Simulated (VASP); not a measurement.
Here is a VASP 6.6.1 calculation.

File POSCAR:

```
SnO2
1.0
    0.0000000000      2.5334669701      2.5334669701
    2.5334669701      0.0000000000      2.5334669701
    2.5334669701      2.5334669701      0.0000000000
Sn O
1 2
Direct
    0.0000000000      0.0000000000      0.0000000000
    0.2500000000      0.2500000000      0.2500000000
    0.7500000000      0.7500000000      0.7500000000
```

The input INCAR.step1:

```
SYSTEM = SnO2
ALGO = Normal
EDIFF = 1E-8
ENCUT = 500
GGA = PE
ISMEAR = 0
LASPH = .True.
LCHARG = .False.
LREAL = .False.
LWAVE = .True.
NELM = 80
PREC = Accurate
SIGMA = 0.01
```

INCAR.step2

```
SYSTEM = SnO2
ALGO = Exact
EDIFF = 1E-8
ENCUT = 500
GGA = PE
ISMEAR = 0
ISTART = 1
LASPH = .True.
LCHARG = .False.
LOPTICS = .True.
LREAL = .False.
LWAVE = .True.
NBANDS = 135
NELM = 1
PREC = Accurate
SIGMA = 0.01
```

Contents of INCAR.step3:

```
SYSTEM = SnO2
ALGO = EVGW0
EDIFF = 1E-8
ENCUT = 500
ENCUTGW = 140.0
GGA = PE
ISMEAR = 0
ISTART = 1
LASPH = .True.
LCHARG = .False.
LREAL = .False.
LWAVE = .False.
NBANDS = 135
NBANDSGW = 21
NELMGW = 1
NOMEGA = 96
OMEGAMAX = 30
PREC = Accurate
PRECFOCK = Fast
SIGMA = 0.01
```

KPOINTS

```
k-points
0
Gamma
  4 4 4
  0 0 0
```

Potentials or basis: VASP PAW PBE potentials, release 64 (Sn_d_GW, O_GW).

Command:

```console
$ cat potpaw_PBE.64/Sn_d_GW/POTCAR potpaw_PBE.64/O_GW/POTCAR > POTCAR
$ cp INCAR.step1 INCAR
$ mpirun -np 1 vasp_std > vasp.out
$ cp INCAR.step2 INCAR
$ mpirun -np 1 vasp_std > vasp.out
$ cp INCAR.step3 INCAR
$ mpirun -np 1 vasp_std > vasp.out
```

Task: What does it give for the quasiparticle gap?

Result: 1.02 eV.

Task: Estimate the least direct quasiparticle gap.

Result: 2.54 eV.

Task: Estimate the band gap of the starting levels on the mesh.

Result: 0.27 eV.

Task: Estimate the least direct gap of the starting levels on the mesh.

Result: 1.67 eV.

Caveat: the k points lie up to 0.54 Å⁻¹ apart; screening cutoff and mesh are small and nothing is extrapolated, so the quasiparticle values aren't converged; the structure was generated, so it needn't be the stable form of SnO2; spin-orbit coupling is left out, which moves the levels of the heavy elements.

Time and hardware: the VASP run behind this (3 atoms in its input) needed 3.7 min (wall time) on one MPI rank of AMD EPYC 9R45 (Zen 5). The host was shared, so the time is rough.

Refining the calculation:

The output of the VASP run above holds a warning:

```
Automatic setting of frequency mesh for GW failed. Frequency mesh
properly not suitable for determining QP energies. Consider
increasing number of kpoints.
```

The frequency grid, with NOMEGA = 96 and OMEGAMAX = 30, is too coarse for a Kohn–Sham gap of 0.27 eV. The warning speaks of k-points, but it appears when OMEGAMAX/NOMEGA is more than about half the Kohn–Sham gap, and a denser frequency grid ends it on the same k mesh.

So the calculation was run again with this line in the INCAR, and nothing else changed:

```
NOMEGA = 240
```

The warning no longer appears. A third run, with NOMEGA = 368, tests whether that is enough.

|  | first run | second run | third run |
| --- | --- | --- | --- |
| quasiparticle gap (eV) | 1.02 | 0.98 | 0.98 |
| least direct quasiparticle gap (eV) | 2.54 | 2.49 | 2.48 |

Here the coarse grid did little harm: the three values of the gap lie within 0.04 eV, and those of the direct gap within 0.06 eV. That could only be known by checking. The k mesh, the bands and the response cutoff are unchanged, so this says nothing about their convergence.

All runs used VASP 6.6.1, the later ones in a build with local bug fixes that don't change this comparison. The second took 282 s on one core of an Intel Xeon Platinum 8375C, on a shared host.
